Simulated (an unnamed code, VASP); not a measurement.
# SiTe2: VASP beside the unnamed code

Wanted: the spread between two codes on one cell, functional and k mesh. The cell is taken from a series of runs on this material, whose earlier steps may have relaxed, scaled, displaced or heated it; both programs get it as it stands.

Main program and level: unnamed code; plane waves, with VASP 6.6.1 beside it; PBE.

## Step 1: Starting point

The cell holds 3 atoms: 1 Si and 2 Te. Cell: a = 3.506 Å, b = 3.506 Å, c = 31.000 Å, α = 90.0°, β = 90.0°, γ = 120.0°. Vacuum lies along c.

## Step 2: unnamed code: zone-centre phonons, PBE

The unnamed code runs on its PAW soft_1 files.

Second derivatives magnify differences that forces hide, and they need a tight electronic threshold.

Input file input.yaml:

```yaml
crystal:
  lattice:
    - [3.5064804152, 0.0, 0.0]
    - [-1.7532402076, 3.0367011174, 0.0]
    - [0.0, 0.0, 31.0]
  atoms:
    - { symbol: Si, position: [0.3333333333, 0.6666666667, 0.3225806452] }
    - { symbol: Te, position: [0.6666666667, 0.3333333333, 0.3849085321] }
    - { symbol: Te, position: [0.6666666667, 0.3333333333, 0.2602527583] }
  periodic: [true, true, false]
kpoints:
  mp_grid: { grid: [15, 15, 1] }
hamiltonian:
  xc: pbe
  pseudopotentials: { kind: paw, paw: { folder: soft_1 } }
scf:
  occupations: { method: methfessel_paxton, width: 0.2 }
output:
  eigenvalues: true
phonons:
  method: dfpt
```

On the command line:

```console
$ dft run input.yaml --threads 4 --pin off --max-ram 16384MiB --backend cpu --events-out ev --progress --plain --runs-dir out
```

Numbers of over 12 decimals in the logs are rounded to 6 here.

The program printed:

```text
Warning: crystal.symmetry: narrowed to the stabiliser of the run's FFT grids — unitary ops 12 → 6. A phonons.method: dfpt run fills in the rows of the dynamical matrix that it does not solve by its symmetry operations, which is exact only for operations that map its FFT grids onto themselves: filled in by any other, the frequencies could depend on the order in which like atoms are typed, or, by more than the grids' own error, on where the crystal sits among the grids' points. Excluded: 6 operations. The run can therefore solve more perturbations, solve them on more k-points, or both, and cost more. [rest of the remark cut]
Engine: dft, aarch64-unknown-linux-gnu
Pseudopotentials: kind: paw
Pseudopotential: Si, paw, valence charge 4, recommended cutoff 420 eV (normal), soft_1/Si.paw
Pseudopotential: Te, paw, valence charge 16, recommended cutoff 420 eV (normal), soft_1/Te.paw
Functional definition: PBE
  parameter kappa = 0.804
  parameter beta = 0.066725
  exchange = pbe_x(kappa = kappa, mu = beta*pi^2/3)
  correlation = pbe_c(beta = beta)
Crystal: 3 atoms, lattice volume = 330.092 Å³
Basis set: ecut = 420 eV, 6409 PW (Γ), exchange–correlation on 48×48×432 points (8 copies of the dense FFT grid, shifted against one another)
Bands: 22, of which v1, the nominal top of the filled ones, is band 18 counted from 1 (17 counted from 0)
Symmetry: 12 space group operations
k-points: 64 of 225 (irreducible under 2 space group operations, time reversal used)
Non-local potential: Si, projectors of the file, l = 0: 2, l = 1: 2, l = 2: 1
Non-local potential: Te, projectors of the file, l = 0: 2, l = 1: 2, l = 2: 2, l = 3: 1
PAW form: soft (Blöchl's): semilocal exchange-correlation on the pseudo side does not see the compensation charge
PAW one-centre angular grid: Si, 110 points (default); XC on 64 Gauss nodes
PAW one-centre angular grid: Te, 590 points (default); XC on 64 Gauss nodes
Initial density: superposition of atomic densities (neutral atoms: chi_scale 0, normalization atom)
Initial wavefunctions: pseudopotential atomic-orbital guess
Functional: x = pbe(κ = 0.804, μ = 0.219515), c = pbe(β = 0.066725)
iter 1 solved again at ethr=1.98e-3 eV; its pass at ethr=3.10e-3 eV (dr2=7.12e-1 eV) is discarded
SCF iter   1: F=—  HF=-14595.131497 eV  |F-HF|=—  |Δ(HF+E_count)|=         —  Δρ=8.53e-3  dr2=7.48e-1  ethr=1.98e-3  ⟨swp⟩=1.4  Hψ=13306  notcnv=0
preconditioner: auto → LDOS  [metal: Δε(μ)=0.063 eV  Ē_g=8.078 eV  σ=0.200 eV  W_gap=0.26  n_scr=18 (ndim 8)  ℏωp=8.2 eV  f_vac=0.729  D(μ)=1.48/eV (n_scr^D=8)  β→1.0]
SCF iter   2: F=—  HF=-14595.068261 eV  |F-HF|=—  |Δ(HF+E_count)|=   6.32e-2  S|Δr|=    0.00e0  Δρ=4.18e-3  dr2=3.46e-1  ethr=1.98e-3  ⟨swp⟩=4.6  Hψ=3575  notcnv=0  defer=4
SCF iter   3: F=—  HF=-14595.017181 eV  |F-HF|=—  |Δ(HF+E_count)|=   5.11e-2  S|Δr|=    0.00e0  Δρ=1.38e-3  dr2=2.16e-2  ethr=9.61e-4  ⟨swp⟩=3.9  Hψ=3527  notcnv=0  defer=9
SCF iter   4: F=—  HF=-14595.013753 eV  |F-HF|=—  |Δ(HF+E_count)|=   3.43e-3  S|Δr|=    0.00e0  Δρ=2.54e-4  dr2=4.73e-4  ethr=6.01e-5  ⟨swp⟩=3.6  Hψ=2784  notcnv=0  defer=8
SCF iter   5: F=—  HF=-14595.013811 eV  |F-HF|=—  |Δ(HF+E_count)|=   5.82e-5  S|Δr|=    0.00e0  Δρ=3.54e-5  dr2=2.56e-6  ethr=1.31e-6  ⟨swp⟩=3.6  Hψ=2839  notcnv=0  defer=8
SCF iter   6: F=—  HF=-14595.013863 eV  |F-HF|=—  |Δ(HF+E_count)|=   5.17e-5  S|Δr|=    0.00e0  Δρ=8.05e-6  dr2=2.71e-7  ethr=7.11e-9  ⟨swp⟩=4.1  Hψ=3659  notcnv=0  defer=8
SCF iter   7: F=—  HF=-14595.013863 eV  |F-HF|=—  |Δ(HF+E_count)|=   2.66e-7  S|Δr|=    0.00e0  Δρ=1.69e-6  dr2=6.73e-9  ethr=7.54e-10  ⟨swp⟩=2.8  Hψ=2881  notcnv=0  defer=8
SCF iter   8: F=—  HF=-14595.013863 eV  |F-HF|=—  |Δ(HF+E_count)|=   3.95e-8  S|Δr|=    0.00e0  Δρ=3.59e-7  dr2=3.92e-10  ethr=1.87e-11  ⟨swp⟩=3.8  Hψ=3575  notcnv=0  defer=8
SCF iter   9: F=-14595.013863 eV  HF=-14595.013863 eV  |F-HF|=3.97e-10  |Δ(HF+E_count)|=   3.27e-9  S|Δr|=    0.00e0  Δρ=3.84e-8  dr2=3.54e-12  ethr=1.00e-12  ⟨swp⟩=15.2  Hψ=13700  notcnv=0
SCF 1 converged in 9 iterations: F = -14595.013863 eV  dr2 = 3.54e-12
  greatest PAW one-centre occupation: 0.998 electrons in one spin orbital (limit 2), on the Te atom at site 2 (counted from 0), in its partial waves of l = 2
DFPT response loops at Γ: preconditioner auto → none (partly filled bands, converged f_vac=0.734); β = 0.50; Broyden in place of MSR1
SCF converged after 9 iterations
Stability not checked: this state was not tested for a lower state beside it, because cold or Methfessel-Paxton smearing, or corrected tetrahedra, fill the levels in a way that the test cannot read (fill_not_monotonic; see scf.lower_state_search)
Free energy (F): -14595.013863 eV
Harris-Foulkes:  -14595.013863 eV  (|F-HF|=3.97e-10)
Internal energy: -14595.014339 eV  (E = F + TS)
E sigma→0 (E₀):  -14595.013982 eV
Entropy (-TS):   0.000476 eV (0.159 meV/atom)
Fermi energy:    -4.607080 eV
--- Per-component energies (eV) ---
  E_band       = -988.769466
  E_kinetic    = 383.847914
  E_local      = -64614.867612  (includes V_loc(G=0)·N_el)
  E_nonlocal   = 152.567987
  E_hartree    = 32065.006852
  E_xc         = -301.548391
  E_vxc        = -251.649958  (∫ρ·V_xc dr)
  E_paw        = -9850.897027  (= ΣΔE_a)
  E_vpaw       = -788.681815  (= ΣTr[D̂ρ^β])
  E_aug_tail   = 0.000226  (compensation charges beyond the density's cutoff)
  E_ewald      = 27570.875713
  E_smearing   = 0.000476  (= −TS)
  E_closure    = 0.000000  (closes the sum)
  Σ components = -14595.013863   (vs F -14595.013863, Δ=0.00e0)
--- Band table (eV; the first three rows and the last of 64) ---
  k-point 0: bands = [... 14 lower, -3.8428, -3.8428, -3.5688, -2.7340, -2.7340, -0.8925, -0.8925, -0.7819]
  k-point 1: bands = [... 14 lower, -4.6614, -4.0277, -3.2984, -3.2523, -2.8602, -1.1360 (-1.1360°), -0.7360, -0.6633]
  k-point 2: bands = [... 14 lower, -5.9266, -4.4832, -4.4530, -3.1826, -3.1145, -1.6774 (-1.6774°), -0.4423, -0.4339]
  k-point 63: bands = [... 14 lower, -8.8086, -8.1694, -6.6105, -5.8352, -4.7255, -2.6229, -0.7073, -0.5382]
  ° read free of the cell's end (the report's vacuum.weakly_bound_levels)
--- Phonons (Γ-DFPT): 6 representative perturbations + reference, on 64 of 225 k-points (Σ response iterations 22) ---
  ASR residual: 4.265e-5 → 0.000e0 eV/Å²; symmetrization residual: 1.059e-5 eV/Å²
  The last average, over the group as it would stand without the narrowing to the FFT grids, took up to 1.688e-6 eV/Å² of the zone centre's force constants
  ASR residual per site (eV/Å²): 4.27e-5 1.07e-5 6.02e-6
  Γ frequencies (cm⁻¹): 0.00 0.00 0.00 63.51 63.51 125.76 157.51 157.51 181.97
  non-analytic LO–TO correction: not included (Born effective charges unavailable; polar crystals: no LO–TO splitting at Γ)
```

It took 69 s on 4 threads of Arm Neoverse V2, shared host; peak memory 1.7 GiB.

In the SCF lines HF is the Harris–Foulkes energy and dr2 the Hartree energy of the density residual, in eV; the loop may stop once dr2 is under the threshold and the program's other checks hold. Hψ counts applications of the Hamiltonian.

[end of part 1 of 2]

[Lines on the potential files, build, host, timing and source positions are cut from VASP's logs without a mark.]

[Logs are printed without paths, hosts, clocks, repeated set-up lines and the standing remarks that a program may print on its own settings, such as how far it seeks lower states.]

[Hosts, paths, dates, database ids (printed as entryN), source tags and the programs' standing remarks are cut or masked in the printed files.]

[VASP runs that did not converge can be left out without a line of their own.]
